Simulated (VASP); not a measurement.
Here is a VASP 6.6.1 calculation.

Contents of INCAR:

```
SYSTEM = C2N
PREC = Accurate
ENCUT = 600
EDIFF = 1E-6
ISMEAR = 0
SIGMA = 0.1
LREAL = .False.
LASPH = .True.
NELM = 80
ALGO = Normal
ISIF = 3
LWAVE = .False.
LCHARG = .False.
GGA = PE
IBRION = 2
NSW = 100
EDIFFG = -0.01
```

Contents of KPOINTS:

```
Automatic mesh
0
Gamma
  6 6 14
  0 0 0
```

POSCAR

```
C2N
1.0
    6.6379002046      0.0000000000      0.0000000000
   -3.3189501023      5.7485902050      0.0000000000
    0.0000000000      0.0000000000      2.4943454123
C N
4 2
Direct
    0.6666666667      0.3333333333      0.2500000000
    0.3333333333      0.6666666667      0.7500000000
    0.0000000000      0.0000000000      0.0000000000
    0.0000000000      0.0000000000      0.5000000000
    0.6666666667      0.3333333333      0.7500000000
    0.3333333333      0.6666666667      0.2500000000
```

Potentials or basis: VASP PAW PBE potentials, release 64 (C, N).

Command:

```sh
$ cat potpaw_PBE.64/C/POTCAR potpaw_PBE.64/N/POTCAR > POTCAR
$ mpirun -np 1 vasp_std > vasp.out
```

Question: Predict the relaxed volume.

Answer: 14.92 Å³/atom.

Question: What does it give for the space group after relaxing (to 0.1 Å)?

Answer: P6_3/mmc (No. 194).

Question: Estimate the relaxed cell.

Answer: a = 6.437 Å, b = 6.437 Å, c = 2.494 Å, α = 90.00°, β = 90.00°, γ = 120.00°.

Final structure:
```yaml
crystal:
  lattice:
    - [6.43747, 0.00000, 0.00000]
    - [-3.21873, 5.57501, 0.00000]
    - [0.00000, 0.00000, 2.49408]
  atoms:
    - { symbol: C, position: [0.66667, 0.33333, 0.25000] }
    - { symbol: C, position: [0.33333, 0.66667, 0.75000] }
    - { symbol: C, position: [0.00000, 0.00000, 0.00000] }
    - { symbol: C, position: [0.00000, 0.00000, 0.50000] }
    - { symbol: N, position: [0.66667, 0.33333, 0.75000] }
    - { symbol: N, position: [0.33333, 0.66667, 0.25000] }
```

Caveat: the highest band isn't always empty, so the run may have too few bands.

Cost: the PBE cell relaxation behind this (6 atoms in its input) took 6.4 min of wall time on one MPI rank of AMD EPYC 9R45 (Zen 5). The host was shared with other jobs, which can slow a run.

Checking the settings:

There is a warning in the output of the VASP run above:

```
Your highest band is occupied at some k-points! Unless you are
performing a calculation for an insulator or semiconductor, without
unoccupied bands, you have included TOO FEW BANDS!! Please increase
the parameter NBANDS in file INCAR to ensure that the highest band
is unoccupied at all k-points. It is always recommended to include
a few unoccupied bands to accelerate the convergence of
molecular-dynamics runs (even for insulators or semiconductors),
since the presence of unoccupied bands improves wavefunction
prediction and helps to suppress 'band-crossings'.
```

With 17 bands the highest one wasn't always empty. A run without an empty band can't tell whether further states should be occupied, and if they should, its results are off.

The run was repeated with this line in the INCAR, all else as before:

```
NBANDS = 24
```

The warning no longer appears.

|  | first run | second run |
| --- | --- | --- |
| energy per atom, σ → 0 (eV) | -7.9358 | -7.9399 |
| relaxed volume per atom (Å³) | 14.92 | 15.30 |
| relaxed length of the first cell vector (Å) | 6.437 | 6.520 |
| relaxed length of the third cell vector (Å) | 2.494 | 2.493 |

With the change the relaxed volume per atom grows by 0.38 Å³ (2.5 %) and the energy per atom falls by 0.0041 eV. A relaxation stops anywhere within its force threshold, so in a soft cell part of that change may come from there. As far as this setting goes, the second run's values are the better ones. The other settings and the input cell are as before, and weren't tested.

Both runs used VASP 6.6.1, the later one in a build with local bug fixes that don't change this comparison. The second took 289 s on one core of an Intel Xeon 6975P-C, on a shared host.
